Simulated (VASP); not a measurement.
# 1T-SnS2 monolayer and its bilayer, part 5 of 8

What are the lattice, gap and band positions of 1T-SnS2 monolayer, and what does a second sheet change?

VASP 6.6.1, plane waves and PAW; the level of theory is named at each step.

So far, least gap on mesh and path (eV): step 4 (potential and states of the slab) 1.95.

### 7. With spin-orbit coupling

This step: r2SCAN with rVV10, spin-orbit coupling; plane waves and PAW (Sn, S) (VASP 6.6.1).

For heavy elements spin-orbit coupling shifts the highest filled levels.

Contents of INCAR:

```
SYSTEM = SnS2
PREC = Normal
ENCUT = 350
EDIFF = 1E-06
NELM = 120
ISMEAR = 0
SIGMA = 0.03
LREAL = .FALSE.
ALGO = Normal
METAGGA = R2SCAN
LUSE_VDW = .TRUE.
IVDW_NL = 2
BPARAM = 11.95
CPARAM = 0.0093
LASPH = .TRUE.
LNONCOLLINEAR = .TRUE.
MAGMOM = 0 0 0 0 0 0 0 0 0
NBANDS = 28
GGA_COMPAT = .FALSE.
LSORBIT = .TRUE.
LWAVE = .FALSE.
LCHARG = .FALSE.
KPAR = 4
IDIPOL = 3
LDIPOL = .TRUE.
DIPOL = 0.5 0.5 0.5
```

Contents of POSCAR:

```
SnS2
1.0
    3.6508652752      0.0000000000      0.0000000000
   -1.8254326376      3.1617420741      0.0000000000
    0.0000000000      0.0000000000     22.0000000000
Sn S
1 2
Direct
    0.0000000000      0.0000000000      0.5000000000
    0.3333333333      0.6666666667      0.4333297516
    0.6666666667      0.3333333333      0.5666702484
```

Contents of KPOINTS:

```
Automatic mesh
0
Gamma
9 9 1
0 0 0
```

Contents of KPOINTS_OPT:

```
Line mode
14
Line-mode
Reciprocal
  0.00000000   0.00000000   0.00000000 GAMMA
  0.50000000   0.00000000   0.00000000 M

  0.50000000   0.00000000   0.00000000 M
  0.33333333   0.33333333   0.00000000 K

  0.33333333   0.33333333   0.00000000 K
  0.00000000   0.00000000   0.00000000 GAMMA
```

PAW data sets: Sn and S (PBE family, release 64).

Started as:

```console
$ mpirun -np 4 vasp_ncl
```

The program printed:

```text
[... set-up lines as in an earlier step ...]
 entering main loop
       N       E                     dE             d eps       ncg     rms          rms(c)
Total rVV10 correction in eV:      0.6413980    24.7213045
Total rVV10 correction in eV:      0.6413980    24.7213045
Total rVV10 correction in eV:      0.6413980    24.7213045
Total rVV10 correction in eV:      0.6413980    24.7213045
DAV:   1     0.796679936673E+02    0.79668E+02   -0.39727E+03   680   0.589E+02
DAV:   2    -0.277887499925E+02   -0.10746E+03   -0.10197E+03  1028   0.147E+02
DAV:   3    -0.442456259897E+02   -0.16457E+02   -0.16250E+02   860   0.632E+01
DAV:   4    -0.447396026721E+02   -0.49398E+00   -0.49143E+00   928   0.136E+01
DAV:   5    -0.447522987040E+02   -0.12696E-01   -0.12689E-01   896   0.223E+00    0.852E+00
Total rVV10 correction in eV:      0.6508367    24.7216954
Total rVV10 correction in eV:      0.6508367    24.7216954
Total rVV10 correction in eV:      0.6508367    24.7216954
Total rVV10 correction in eV:      0.6508367    24.7216954
DAV:   6    -0.416147556059E+02    0.31375E+01   -0.11621E+00   796   0.700E+00    0.714E+00
Total rVV10 correction in eV:      0.6606162    24.7213286
Total rVV10 correction in eV:      0.6606162    24.7213286
Total rVV10 correction in eV:      0.6606162    24.7213286
Total rVV10 correction in eV:      0.6606162    24.7213286
DAV:   7    -0.416111307581E+02    0.36248E-02   -0.41248E-01   844   0.365E+00    0.117E+00
Total rVV10 correction in eV:      0.6599632    24.7213622
Total rVV10 correction in eV:      0.6599632    24.7213622
Total rVV10 correction in eV:      0.6599632    24.7213622
Total rVV10 correction in eV:      0.6599632    24.7213622
DAV:   8    -0.416037695671E+02    0.73612E-02   -0.29814E-02   800   0.112E+00    0.934E-01
Total rVV10 correction in eV:      0.6606067    24.7213306
Total rVV10 correction in eV:      0.6606067    24.7213306
Total rVV10 correction in eV:      0.6606067    24.7213306
Total rVV10 correction in eV:      0.6606067    24.7213306
DAV:   9    -0.416047687674E+02   -0.99920E-03   -0.36475E-03   868   0.354E-01    0.379E-01
Total rVV10 correction in eV:      0.6614873    24.7212974
Total rVV10 correction in eV:      0.6614873    24.7212974
Total rVV10 correction in eV:      0.6614873    24.7212974
Total rVV10 correction in eV:      0.6614873    24.7212974
DAV:  10    -0.416052336382E+02   -0.46487E-03   -0.42180E-04   856   0.164E-01    0.813E-02
Total rVV10 correction in eV:      0.6616879    24.7212983
Total rVV10 correction in eV:      0.6616879    24.7212983
Total rVV10 correction in eV:      0.6616879    24.7212983
Total rVV10 correction in eV:      0.6616879    24.7212983
DAV:  11    -0.416054228422E+02   -0.18920E-03   -0.12288E-04   880   0.720E-02    0.639E-02
Total rVV10 correction in eV:      0.6619998    24.7213104
Total rVV10 correction in eV:      0.6619998    24.7213104
[...]
Total rVV10 correction in eV:      0.6620489    24.7213277
Total rVV10 correction in eV:      0.6620489    24.7213277
Total rVV10 correction in eV:      0.6620489    24.7213277
Total rVV10 correction in eV:      0.6620489    24.7213277
DAV: 120    -0.416057478365E+02    0.64758E-05   -0.18417E-05   680   0.493E-02
 -----------------------------------------------------------------------------
|                                                                             |
|           W    W    AA    RRRRR   N    N  II  N    N   GGGG   !!!           |
|           W    W   A  A   R    R  NN   N  II  NN   N  G    G  !!!           |
|           W    W  A    A  R    R  N N  N  II  N N  N  G       !!!           |
|           W WW W  AAAAAA  RRRRR   N  N N  II  N  N N  G  GGG   !            |
|           WW  WW  A    A  R   R   N   NN  II  N   NN  G    G                |
|           W    W  A    A  R    R  N    N  II  N    N   GGGG   !!!           |
|                                                                             |
|     The electronic self-consistency was not achieved in the given           |
|     number of steps (NELM). The forces and other quantities evaluated       |
|     might not be reliable so examine the results carefully. If you find     |
|     spurious results, we suggest increasing NELM, if you were close to      |
|     convergence or switching to a different ALGO or adjusting the           |
|     density mixing parameters otherwise.                                    |
|                                                                             |
 -----------------------------------------------------------------------------

Total rVV10 correction in eV:      0.6620459    24.7213126
Total rVV10 correction in eV:      0.6620459    24.7213126
Total rVV10 correction in eV:      0.6620459    24.7213126
Total rVV10 correction in eV:      0.6620459    24.7213126
Total rVV10 correction in eV:      0.6620489    24.7213239
Total rVV10 correction in eV:      0.6620489    24.7213239
Total rVV10 correction in eV:      0.6620489    24.7213239
Total rVV10 correction in eV:      0.6620489    24.7213239
   1 F= -.41605748E+02 E0= -.41605748E+02  d E =-.126651E-14  mag=     0.0000     0.0000    -0.0000
 Start KPOINTS_OPT (optional k-point list driver)
k-point batch [1-12\42]
       N       E                     dE             ncg
DAV:   1    -0.391211903627E+03   -0.21054E+04      712
DAV:   2    -0.153833922281E+04   -0.11471E+04     1040
DAV:   3    -0.171403142414E+04   -0.17569E+03      856
[... 3 lines left out ...]
DAV:   7    -0.171909678433E+04   -0.14179E-03      944
DAV:   8    -0.171909678908E+04   -0.47431E-05      796
DAV:   9    -0.171909678936E+04   -0.28469E-06      724
[...]
k-point batch [37-42\42]
       N       E                     dE             ncg
DAV:   1     0.178372517567E+04   -0.44039E+03      360
DAV:   2     0.124710985004E+04   -0.53662E+03      516
DAV:   3     0.115363856750E+04   -0.93471E+02      452
[... 3 lines left out ...]
DAV:   7     0.115089255915E+04   -0.84813E-04      476
DAV:   8     0.115089255467E+04   -0.44785E-05      384
DAV:   9     0.115089255442E+04   -0.24859E-06      364
```

Run time: 16 min. Hardware: 4 MPI ranks of Intel Xeon 6975P-C (Granite Rapids), shared host; peak memory 2.5 GiB.

From OUTCAR (step 7):

```text
 dipolmoment           0.000000      0.000000     -0.000000 electrons x Angstroem

 k-point     1 :       0.0000    0.0000    0.0000
  band No.  band energies     occupation
    ...
     12      -4.7894      1.00000
     13      -4.4789      1.00000
     14      -4.4789      1.00000
     15      -4.4317      1.00000
     16      -4.4315      1.00000
     17      -1.3370      0.00000
     18      -1.3370      0.00000
     19       0.0222      0.00000
     20       0.0222      0.00000
     21       1.4284      0.00000
    ...

  Total        0.0092781      0.0092781     -0.0123604      0.0000000     -0.0000000      0.0000000
  in kB        0.0585362      0.0585362     -0.0779829      0.0000000     -0.0000000      0.0000000
  external PRESSURE =       0.0130298 kB  Pullay stress =       0.0000000 kB

 POSITION                                       TOTAL-FORCE (eV/Angst)
 -----------------------------------------------------------------------------------
      0.00000      0.00000     11.00000         0.000000      0.000000      0.000000
     -0.00000      2.10783      9.53325        -0.000000      0.000000     -0.001124
      1.82543      1.05391     12.46675         0.000000     -0.000000      0.001124
 -----------------------------------------------------------------------------------
    total drift:                                0.000000      0.000000     -0.000000

  FREE ENERGIE OF THE ION-ELECTRON SYSTEM (eV)
  ---------------------------------------------------
  free  energy   TOTEN  =       -41.6057478365 eV

  energy  without entropy=      -41.6057478365  energy(sigma->0) =      -41.60574784

 vacuum level on the upper side and lower side of the slab         2.732         2.732

 Spin-Orbit-Coupling matrix elements
 Ion:    1  E_soc:     -0.0468084
 Ion:    2  E_soc:     -0.0020135
 Ion:    3  E_soc:     -0.0020135

[... 7 parts as in an earlier step ...]

[... 11 further parts left out ...]
[key lines of the parts left out:]
E-fermi :  -4.1978
```

The electronic loop did not meet EDIFF within NELM cycles, so this run is left out of the comparison.

### 8. A rigid stacking

This step: r2SCAN with rVV10; plane waves and PAW (Sn, S) (VASP 6.6.1).

System of this step: bilayer of 1T-SnS2 monolayer. The cell holds 6 atoms: 2 Sn and 4 S. Cell: a = 3.651 Å, b = 3.651 Å, c = 25.967 Å, α = 90.0°, β = 90.0°, γ = 120.0°. upper sheet same orientation, shifted by (0.00, 0.00). Vacuum lies along c.

Two rigid sheets are set at a typed distance in several high-symmetry stackings, to find where to start. The upper sheet is shifted or turned in the plane and never flipped over.

Changes to INCAR since step 7:

```diff
@@ -3,3 +3,3 @@
 ENCUT = 350
-EDIFF = 1E-06
+EDIFF = 1E-05
 NELM = 120
@@ -15,7 +15,4 @@
 LASPH = .TRUE.
-LNONCOLLINEAR = .TRUE.
-MAGMOM = 0 0 0 0 0 0 0 0 0
-NBANDS = 28
-GGA_COMPAT = .FALSE.
-LSORBIT = .TRUE.
+NBANDS = 22
+LORBIT = 11
 LWAVE = .FALSE.
```

Contents of POSCAR:

```
SnS2
1.0
    3.6508652752      0.0000000000      0.0000000000
   -1.8254326376      3.1617420741      0.0000000000
    0.0000000000      0.0000000000     25.9669818592
Sn S
2 4
Direct
    0.0000000000      0.0000000000      0.3838237900
    0.0000000000      0.0000000000      0.6161762100
    0.3333333300      0.6666666700      0.3273387700
    0.6666666700      0.3333333300      0.4403088100
    0.3333333300      0.6666666700      0.5596911900
    0.6666666700      0.3333333300      0.6726612300
```

KPOINTS is that of step 7.

Started as:

```console
$ mpirun -np 4 vasp_std
```

The program printed:

```text
[banner, memory and clock lines left out]
running    4 mpi-ranks, on    1 nodes
 distrk:  each k-point on    1 cores,    4 groups
 distr:  one band on    1 cores,    1 groups

 POSCAR found type information on POSCAR SnS
 POSCAR found :  2 types and       6 ions
 [... a notice as in an earlier step ...]

 [... a notice as in an earlier step ...]

 LDA part: xc-table for (None), standard interpolation
 POSCAR, INCAR and KPOINTS ok, starting setup
 FFT: planning ... GRIDC
 FFT: planning ... GRID_SOFT
[... 9 lines left out ...]
DAV:   2    -0.640091863132E+02   -0.20703E+03   -0.20001E+03   796   0.186E+02
DAV:   3    -0.888346497550E+02   -0.24825E+02   -0.24539E+02   636   0.724E+01
DAV:   4    -0.896275034354E+02   -0.79285E+00   -0.78906E+00   724   0.152E+01
DAV:   5    -0.896514056169E+02   -0.23902E-01   -0.23894E-01   664   0.259E+00    0.121E+01
Total rVV10 correction in eV:      1.1512841    49.4431171
Total rVV10 correction in eV:      1.1512841    49.4431171
Total rVV10 correction in eV:      1.1512841    49.4431171
Total rVV10 correction in eV:      1.1512841    49.4431171
DAV:   6    -0.833609608372E+02    0.62904E+01   -0.27362E+00   624   0.902E+00    0.102E+01
Total rVV10 correction in eV:      1.1786217    49.4426793
Total rVV10 correction in eV:      1.1786217    49.4426793
Total rVV10 correction in eV:      1.1786217    49.4426793
Total rVV10 correction in eV:      1.1786217    49.4426793
DAV:   7    -0.833582590317E+02    0.27018E-02   -0.96303E-01   660   0.480E+00    0.129E+00
Total rVV10 correction in eV:      1.1741404    49.4427220
Total rVV10 correction in eV:      1.1741404    49.4427220
Total rVV10 correction in eV:      1.1741404    49.4427220
Total rVV10 correction in eV:      1.1741404    49.4427220
DAV:   8    -0.833357524508E+02    0.22507E-01   -0.10582E-01   654   0.171E+00    0.136E+00
Total rVV10 correction in eV:      1.1769525    49.4426112
Total rVV10 correction in eV:      1.1769525    49.4426112
Total rVV10 correction in eV:      1.1769525    49.4426112
Total rVV10 correction in eV:      1.1769525    49.4426112
DAV:   9    -0.833381707564E+02   -0.24183E-02   -0.87471E-03   712   0.540E-01    0.170E-01
Total rVV10 correction in eV:      1.1779986    49.4426012
Total rVV10 correction in eV:      1.1779986    49.4426012
Total rVV10 correction in eV:      1.1779986    49.4426012
Total rVV10 correction in eV:      1.1779986    49.4426012
DAV:  10    -0.833382827342E+02   -0.11198E-03   -0.63210E-04   684   0.152E-01    0.117E-01
Total rVV10 correction in eV:      1.1787954    49.4425977
Total rVV10 correction in eV:      1.1787954    49.4425977
Total rVV10 correction in eV:      1.1787954    49.4425977
Total rVV10 correction in eV:      1.1787954    49.4425977
DAV:  11    -0.833385539136E+02   -0.27118E-03   -0.35560E-04   674   0.113E-01    0.804E-02
Total rVV10 correction in eV:      1.1789909    49.4425983
Total rVV10 correction in eV:      1.1789909    49.4425983
Total rVV10 correction in eV:      1.1789909    49.4425983
Total rVV10 correction in eV:      1.1789909    49.4425983
DAV:  12    -0.833385789190E+02   -0.25005E-04   -0.34971E-05   596   0.409E-02    0.221E-02
Total rVV10 correction in eV:      1.1791428    49.4426011
Total rVV10 correction in eV:      1.1791428    49.4426011
Total rVV10 correction in eV:      1.1791428    49.4426011
Total rVV10 correction in eV:      1.1791428    49.4426011
DAV:  13    -0.833386504360E+02   -0.71517E-04   -0.24144E-05   586   0.275E-02    0.104E-02
Total rVV10 correction in eV:      1.1792043    49.4426032
Total rVV10 correction in eV:      1.1792043    49.4426032
Total rVV10 correction in eV:      1.1792043    49.4426032
Total rVV10 correction in eV:      1.1792043    49.4426032
DAV:  14    -0.833386732708E+02   -0.22835E-04   -0.30115E-06   462   0.134E-02    0.533E-03
Total rVV10 correction in eV:      1.1792203    49.4426050
Total rVV10 correction in eV:      1.1792203    49.4426050
Total rVV10 correction in eV:      1.1792203    49.4426050
Total rVV10 correction in eV:      1.1792203    49.4426050
DAV:  15    -0.833386859819E+02   -0.12711E-04   -0.96931E-07   468   0.729E-03    0.612E-03
Total rVV10 correction in eV:      1.1792544    49.4426117
Total rVV10 correction in eV:      1.1792544    49.4426117
Total rVV10 correction in eV:      1.1792544    49.4426117
Total rVV10 correction in eV:      1.1792544    49.4426117
DAV:  16    -0.833387347535E+02   -0.48772E-04   -0.40308E-06   480   0.125E-02    0.268E-03
Total rVV10 correction in eV:      1.1792471    49.4426164
Total rVV10 correction in eV:      1.1792471    49.4426164
Total rVV10 correction in eV:      1.1792471    49.4426164
Total rVV10 correction in eV:      1.1792471    49.4426164
DAV:  17    -0.833387522823E+02   -0.17529E-04   -0.14403E-06   474   0.735E-03    0.199E-03
Total rVV10 correction in eV:      1.1792473    49.4426333
Total rVV10 correction in eV:      1.1792473    49.4426333
Total rVV10 correction in eV:      1.1792473    49.4426333
Total rVV10 correction in eV:      1.1792473    49.4426333
DAV:  18    -0.833387657575E+02   -0.13475E-04   -0.38573E-06   476   0.101E-02    0.156E-03
Total rVV10 correction in eV:      1.1792355    49.4426417
Total rVV10 correction in eV:      1.1792355    49.4426417
Total rVV10 correction in eV:      1.1792355    49.4426417
Total rVV10 correction in eV:      1.1792355    49.4426417
DAV:  19    -0.833387668760E+02   -0.11185E-05   -0.53608E-07   426   0.406E-03
Total rVV10 correction in eV:      1.1792269    49.4426545
Total rVV10 correction in eV:      1.1792269    49.4426545
Total rVV10 correction in eV:      1.1792269    49.4426545
Total rVV10 correction in eV:      1.1792269    49.4426545
Total rVV10 correction in eV:      1.1792309    49.4426467
Total rVV10 correction in eV:      1.1792309    49.4426467
Total rVV10 correction in eV:      1.1792309    49.4426467
Total rVV10 correction in eV:      1.1792309    49.4426467
   1 F= -.83338767E+02 E0= -.83338767E+02  d E =-.467603E-11
```

It took 60 s on 4 MPI ranks; peak memory 1.4 GiB.

OUTCAR, selected parts (step 8):

```text
   k-points           NKPTS =     12   k-points in BZ     NKDIM =     12   number of bands    NBANDS=     22

   ENCUT  =  350.0 eV  25.72 Ry    5.07 a.u.   5.57  5.57 39.61*2*pi/ulx,y,z

   NELECT =      32.0000    total number of electrons

 E-fermi :  -2.2971

 k-point     1 :       0.0000    0.0000    0.0000
  band No.  band energies     occupation
    ...
     12      -2.8672      2.00000
     13      -2.5842      2.00000
     14      -2.5841      2.00000
     15      -2.5347      2.00000
     16      -2.5347      2.00000
     17       0.3691      0.00000
     18       0.9021      0.00000
     19       1.9258      0.00000
     20       1.9608      0.00000
     21       3.4430      0.00000
    ...

  Total        0.1202948      0.1202948     -0.0387653      0.0000000      0.0000000      0.0000000
  in kB        0.6430043      0.6430043     -0.2072096      0.0000000      0.0000000      0.0000000
  external PRESSURE =       0.3595996 kB  Pullay stress =       0.0000000 kB

 POSITION                                       TOTAL-FORCE (eV/Angst)
 -----------------------------------------------------------------------------------
      0.00000      0.00000      9.96675         0.000000      0.000000     -0.000691
      0.00000      0.00000     16.00024        -0.000000      0.000000      0.000691
     -0.00000      2.10783      8.50000        -0.000000      0.000000     -0.003925
      1.82543      1.05391     11.43349        -0.000000      0.000000      0.016577
     -0.00000      2.10783     14.53349         0.000000     -0.000000     -0.016577
      1.82543      1.05391     17.46698         0.000000      0.000000      0.003925
 -----------------------------------------------------------------------------------
    total drift:                                0.000000      0.000000      0.000000

  FREE ENERGIE OF THE ION-ELECTRON SYSTEM (eV)
  ---------------------------------------------------
  free  energy   TOTEN  =       -83.3387668760 eV

  energy  without entropy=      -83.3387668760  energy(sigma->0) =      -83.33876688

 vacuum level on the upper side and lower side of the slab         4.694         4.694

[... 3 parts as in an earlier step ...]

[... 13 further parts left out ...]
```

Numbers from this step:

| Item | Value |
| --- | --- |
| electronic steps | 19 |
| electrons | 32 |
| free energy (TOTEN) | -83.3388 eV |
| Fermi energy | -2.297 eV |
| dipole moment | 0, 0, 0 e·Å |
| gap on the k-mesh | 1.962 eV |
| least direct gap on the k-mesh | 2.174 eV |

Energy at zero smearing: -83.33877 eV.

### Getting the failed run to converge

The band run in step 7 didn't reach self-consistency in the 120 steps that NELM allowed.

VASP says so:

```text
 -----------------------------------------------------------------------------
|                                                                             |
|           W    W    AA    RRRRR   N    N  II  N    N   GGGG   !!!           |
|           W    W   A  A   R    R  NN   N  II  NN   N  G    G  !!!           |
|           W    W  A    A  R    R  N N  N  II  N N  N  G       !!!           |
|           W WW W  AAAAAA  RRRRR   N  N N  II  N  N N  G  GGG   !            |
|           WW  WW  A    A  R   R   N   NN  II  N   NN  G    G                |
|           W    W  A    A  R    R  N    N  II  N    N   GGGG   !!!           |
|                                                                             |
|     The electronic self-consistency was not achieved in the given           |
|     number of steps (NELM). The forces and other quantities evaluated       |
|     might not be reliable so examine the results carefully. If you find     |
|     spurious results, we suggest increasing NELM, if you were close to      |
|     convergence or switching to a different ALGO or adjusting the           |
|     density mixing parameters otherwise.                                    |
|                                                                             |
 -----------------------------------------------------------------------------
```

The new tries, beside the failed run:

| run | outcome | wall time |
| --- | --- | --- |
| first run | not converged after 120 cycles | 16 min |
| the same settings | not converged after 120 cycles | 18 min |
| more electronic steps | converged after 165 cycles | 28 min |

The first run was on 4 MPI ranks of Intel Xeon 6975P-C (Granite Rapids), shared host. The new runs used another build of VASP 6.6.1, on 8 MPI ranks of AMD EPYC (Zen 4) in a virtual machine, shared host. The input that worked differs from the first in these lines:

```diff
-NELM = 120
+NELM = 400
```

Started by `mpirun -np 8 vasp_ncl`, it ends with:

```text
DAV: 165    -0.416057271148E+02    0.36516E-06   -0.76927E-06   672   0.334E-02
Total rVV10 correction in eV:      0.6620436    24.7213127
Total rVV10 correction in eV:      0.6620436    24.7213127
Total rVV10 correction in eV:      0.6620436    24.7213127
Total rVV10 correction in eV:      0.6620436    24.7213127
Total rVV10 correction in eV:      0.6620494    24.7213386
Total rVV10 correction in eV:      0.6620494    24.7213386
Total rVV10 correction in eV:      0.6620494    24.7213386
Total rVV10 correction in eV:      0.6620494    24.7213386
   1 F= -.41605727E+02 E0= -.41605727E+02  d E =-.359129E-14  mag=    -0.0000    -0.0000    -0.0000
```

Among its results: energy -41.6057 eV; gap 1.952 eV. A cycle that is hard to converge can have several self-consistent states close together, and this doesn't show that it found the lowest.

[end of part 5 of 8]

[Lines on the potential files, build, host, timing and source positions are cut from VASP's logs without a mark.]

[Logs are printed without paths, hosts, clocks, repeated set-up lines and the standing remarks that a program may print on its own settings, such as how far it seeks lower states.]

[Hosts, paths, dates, database ids (printed as entryN), source tags and the programs' standing remarks are cut or masked in the printed files.]

[Runs that stopped without an error message from VASP are left out.]

[In band tables of VASP the shares of atoms and orbitals are scaled to a sum of 1 inside the atoms' spheres.]
